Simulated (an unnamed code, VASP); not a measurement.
**PtSe2: VASP beside the unnamed code**

Aim: how closely do two programs agree when they are given the same cell, functional and k mesh? The cell is taken from a series of runs on this material, whose earlier steps may have relaxed, scaled, displaced or heated it; both programs get it as it stands.

Program: the unnamed code. Level of theory: plane waves, with VASP 6.6.1 beside it; PBE. Results are calculated unless marked as measured.

## (1) The structure

The cell holds 3 atoms: 1 Pt and 2 Se. Cell: a = 3.748 Å, b = 3.833 Å, c = 29.927 Å, α = 90.0°, β = 90.0°, γ = 119.3°. Vacuum lies along c.

## (2) the unnamed code: zone-centre phonons, PBE, pair 1

The unnamed code runs on its PAW soft_1 files.

Second derivatives magnify differences that forces hide, and they need a tight electronic threshold.

Input file input.yaml:

```yaml
crystal:
  lattice:
    - [3.7481554773, 0.0, 0.0]
    - [-1.8740777386, 3.3433777964, 0.0]
    - [0.0, 0.0, 29.9272]
  atoms:
    - { symbol: Pt, position: [0.0, 0.0, 0.3341441899] }
    - { symbol: Se, position: [0.3306371925, 0.6612743849, 0.3768400532] }
    - { symbol: Se, position: [0.6693628075, 0.3387256151, 0.2914483266] }
  periodic: [true, true, false]
kpoints:
  mp_grid: { grid: [9, 9, 1] }
hamiltonian:
  xc: pbe
  pseudopotentials: { kind: paw, paw: { folder: soft_1 } }
scf:
  occupations: { method: fixed }
output:
  eigenvalues: true
phonons:
  method: dfpt
```

On the command line:

```bash
dft run input.yaml --threads 4 --pin off --max-ram 16384MiB --backend cpu --events-out ev --progress --plain --runs-dir out
```

Numbers of over 12 decimals in the logs are rounded to 6 here.

The log of the run:

```text
Warning: crystal.symmetry: narrowed to the stabiliser of the run's FFT grids — unitary ops 4 → 2. A phonons.method: dfpt run fills in the rows of the dynamical matrix that it does not solve by its symmetry operations, which is exact only for operations that map its FFT grids onto themselves: filled in by any other, the frequencies could depend on the order in which like atoms are typed, or, by more than the grids' own error, on where the crystal sits among the grids' points. Excluded: 2 operations. The run can therefore solve more perturbations, solve them on more k-points, or both, and cost more. [rest of the remark cut]
Engine: dft, aarch64-unknown-linux-gnu
Pseudopotentials: kind: paw
Pseudopotential: Pt, paw, valence charge 18, recommended cutoff 420 eV (normal), soft_1/Pt.paw
Pseudopotential: Se, paw, valence charge 16, recommended cutoff 420 eV (normal), soft_1/Se.paw
Functional definition: PBE
  parameter kappa = 0.804
  parameter beta = 0.066725
  exchange = pbe_x(kappa = kappa, mu = beta*pi^2/3)
  correlation = pbe_c(beta = beta)
Crystal: 3 atoms, lattice volume = 375.033 Å³
Basis set: ecut = 420 eV, 7373 PW (Γ), exchange–correlation on 54×54×432 points (8 copies of the dense FFT grid, shifted against one another)
Bands: 30, of which v1, the nominal top of the filled ones, is band 25 counted from 1 (24 counted from 0)
Symmetry: 4 space group operations
k-points: 25 of 81 (irreducible under 2 space group operations, time reversal used)
Non-local potential: Pt, projectors of the file, l = 0: 3, l = 1: 2, l = 2: 2, l = 3: 1
Non-local potential: Se, projectors of the file, l = 0: 2, l = 1: 2, l = 2: 3, l = 3: 1
PAW form: soft (Blöchl's): semilocal exchange-correlation on the pseudo side does not see the compensation charge
PAW one-centre angular grid: Pt, 590 points (default); XC on 64 Gauss nodes
PAW one-centre angular grid: Se, 590 points (default); XC on 64 Gauss nodes
Initial density: superposition of atomic densities (neutral atoms: chi_scale 0, normalization atom)
Initial wavefunctions: pseudopotential atomic-orbital guess
Functional: x = pbe(κ = 0.804, μ = 0.219515), c = pbe(β = 0.066725)
SCF iter   1: F=—  HF=-23464.866183 eV  |F-HF|=—  |Δ(HF+E_count)|=         —  Δρ=3.32e-2  dr2=4.64e0  ethr=3.10e-3  ⟨swp⟩=6.0  Hψ=3114  notcnv=0  defer=73
preconditioner: auto → Resta (q_TF=auto, 1.950 Å⁻¹)  ε∞=2.0  [insulator: Δε(μ)=1.513 eV  Ē_g=9.155 eV  n_scr=40 (ndim 8)  ℏωp=9.0 eV  f_vac=0.790  ε∞_Penn≈2.0  vacuum switching on, ρ_ref=6.1e-3 e/Å³]
SCF iter   2: F=—  HF=-23464.758077 eV  |F-HF|=—  |Δ(HF+E_count)|=   1.08e-1  Δρ=2.21e-2  dr2=3.72e0  ethr=3.10e-3  ⟨swp⟩=4.1  Hψ=2011  notcnv=0  defer=75
SCF iter   3: F=—  HF=-23464.062682 eV  |F-HF|=—  |Δ(HF+E_count)|=   6.95e-1  Δρ=7.90e-3  dr2=9.47e-2  ethr=3.10e-3  ⟨swp⟩=3.0  Hψ=1534  notcnv=0  defer=75
SCF iter   4: F=—  HF=-23464.047204 eV  |F-HF|=—  |Δ(HF+E_count)|=   1.55e-2  Δρ=7.75e-4  dr2=2.06e-3  ethr=1.89e-4  ⟨swp⟩=3.0  Hψ=1459  notcnv=0  defer=75
SCF iter   5: F=—  HF=-23464.046755 eV  |F-HF|=—  |Δ(HF+E_count)|=   4.49e-4  Δρ=2.46e-4  dr2=1.63e-4  ethr=4.11e-6  ⟨swp⟩=4.1  Hψ=1890  notcnv=0  defer=75
SCF iter   6: F=—  HF=-23464.046827 eV  |F-HF|=—  |Δ(HF+E_count)|=   7.21e-5  Δρ=5.99e-5  dr2=1.83e-5  ethr=3.27e-7  ⟨swp⟩=3.8  Hψ=1582  notcnv=0  defer=75
SCF iter   7: F=—  HF=-23464.046829 eV  |F-HF|=—  |Δ(HF+E_count)|=   2.17e-6  Δρ=1.79e-5  dr2=1.56e-6  ethr=3.65e-8  ⟨swp⟩=2.7  Hψ=1348  notcnv=0  defer=75
SCF iter   8: F=—  HF=-23464.046927 eV  |F-HF|=—  |Δ(HF+E_count)|=   9.84e-5  Δρ=5.80e-6  dr2=8.81e-8  ethr=3.12e-9  ⟨swp⟩=3.8  Hψ=1744  notcnv=0  defer=75
SCF iter   9: F=—  HF=-23464.046928 eV  |F-HF|=—  |Δ(HF+E_count)|=   6.21e-8  Δρ=1.51e-6  dr2=1.34e-8  ethr=1.76e-10  ⟨swp⟩=3.0  Hψ=1557  notcnv=0  defer=75
SCF iter  10: F=—  HF=-23464.046928 eV  |F-HF|=—  |Δ(HF+E_count)|=  1.53e-10  Δρ=1.71e-7  dr2=2.37e-10  ethr=2.68e-11  ⟨swp⟩=3.5  Hψ=1298  notcnv=0  defer=75
SCF iter  11: F=-23464.046928 eV  HF=-23464.046928 eV  |F-HF|=7.28e-12  |Δ(HF+E_count)|=  6.04e-10  Δρ=1.06e-7  dr2=6.46e-11  ethr=1.00e-12  ⟨swp⟩=27.3  Hψ=7293  notcnv=0
SCF 1 converged in 11 iterations: F = -23464.046928 eV  dr2 = 6.46e-11
  greatest PAW one-centre occupation: 1.000 electrons in one spin orbital (limit 2), on the Pt atom at site 0 (counted from 0), in its partial waves of l = 0
DFPT response loops at Γ: preconditioner auto → none (the input reference at scf.mixing.eps_inf says where Resta's filter doesn't serve); β = 0.50; Broyden in place of MSR1
SCF converged after 11 iterations
Free energy (F): -23464.046928 eV
Harris-Foulkes:  -23464.046928 eV  (|F-HF|=7.28e-12)
Internal energy: -23464.046928 eV  (E = F + TS)
E sigma→0 (E₀):  -23464.046928 eV
Fermi energy:    -5.704414 eV
--- Per-component energies (eV) ---
  E_band       = -1846.963070
  E_kinetic    = 814.527885
  E_local      = -118856.038130  (includes V_loc(G=0)·N_el)
  E_nonlocal   = -504.403111
  E_hartree    = 58922.274047
  E_xc         = -401.270160
  E_vxc        = -450.417459  (∫ρ·V_xc dr)
  E_paw        = -13744.514731  (= ΣΔE_a)
  E_vpaw       = -695.181288  (= ΣTr[D̂ρ^β])
  E_aug_tail   = 0.000358  (compensation charges beyond the density's cutoff)
  E_ewald      = 50305.376915
  E_smearing   = -0.000000  (= −TS)
  E_closure    = 0.000000  (closes the sum)
  Σ components = -23464.046928   (vs F -23464.046928, Δ=0.00e0)
--- Band table (eV; the first three rows and the last of 25) ---
  k-point 0: bands = [... 21 lower, -6.8546, -6.2389, -5.9228, -5.7407, -2.8908, -2.8751, -1.2902 (-1.2902°), -0.4859, ... 1 higher]
  k-point 1: bands = [... 21 lower, -7.3336, -6.0703, -5.8614, -5.7597, -3.6205, -3.0324, -0.8540 (-0.8541°), -0.2682, ... 1 higher]
  k-point 2: bands = [... 21 lower, -7.8528, -6.1888, -6.0020, -5.8196, -4.4275, -3.2080, -0.1287 (-0.1290°), -0.0063, ... 1 higher]
  k-point 24: bands = [... 21 lower, -7.8411, -7.3216, -7.0006, -5.9446, -4.1749, -3.5918, 0.0961, 0.9032, ... 1 higher]
  ° read free of the cell's end (the report's vacuum.weakly_bound_levels)
--- Phonons (Γ-DFPT): 9 representative perturbations + reference, on 25 of 81 k-points (Σ response iterations 40) ---
  ASR residual: 4.645e-4 → 0.000e0 eV/Å²; symmetrization residual: 3.890e-5 eV/Å²
  The last average, over the group as it would stand without the narrowing to the FFT grids, took up to 2.477e-5 eV/Å² of the zone centre's force constants
  ASR residual per site (eV/Å²): 4.65e-4 1.11e-4 9.94e-5
  Γ frequencies (cm⁻¹): 0.00 0.00 0.00 165.46 170.21 193.07 201.83 208.70 220.12
  non-analytic LO–TO correction: not included (Born effective charges unavailable; polar crystals: no LO–TO splitting at Γ)
```

Run time: 75 s. Hardware: 4 threads of Arm Neoverse V2, shared host; peak memory 1.4 GiB.

[end of part 1 of 3]

[Lines on the potential files, build, host, timing and source positions are cut from VASP's logs without a mark.]

[Logs are printed without paths, hosts, clocks, repeated set-up lines and the standing remarks that a program may print on its own settings, such as how far it seeks lower states.]

[Hosts, paths, dates, database ids (printed as entryN), source tags and the programs' standing remarks are cut or masked in the printed files.]

[VASP runs that did not converge can be left out without a line of their own.]
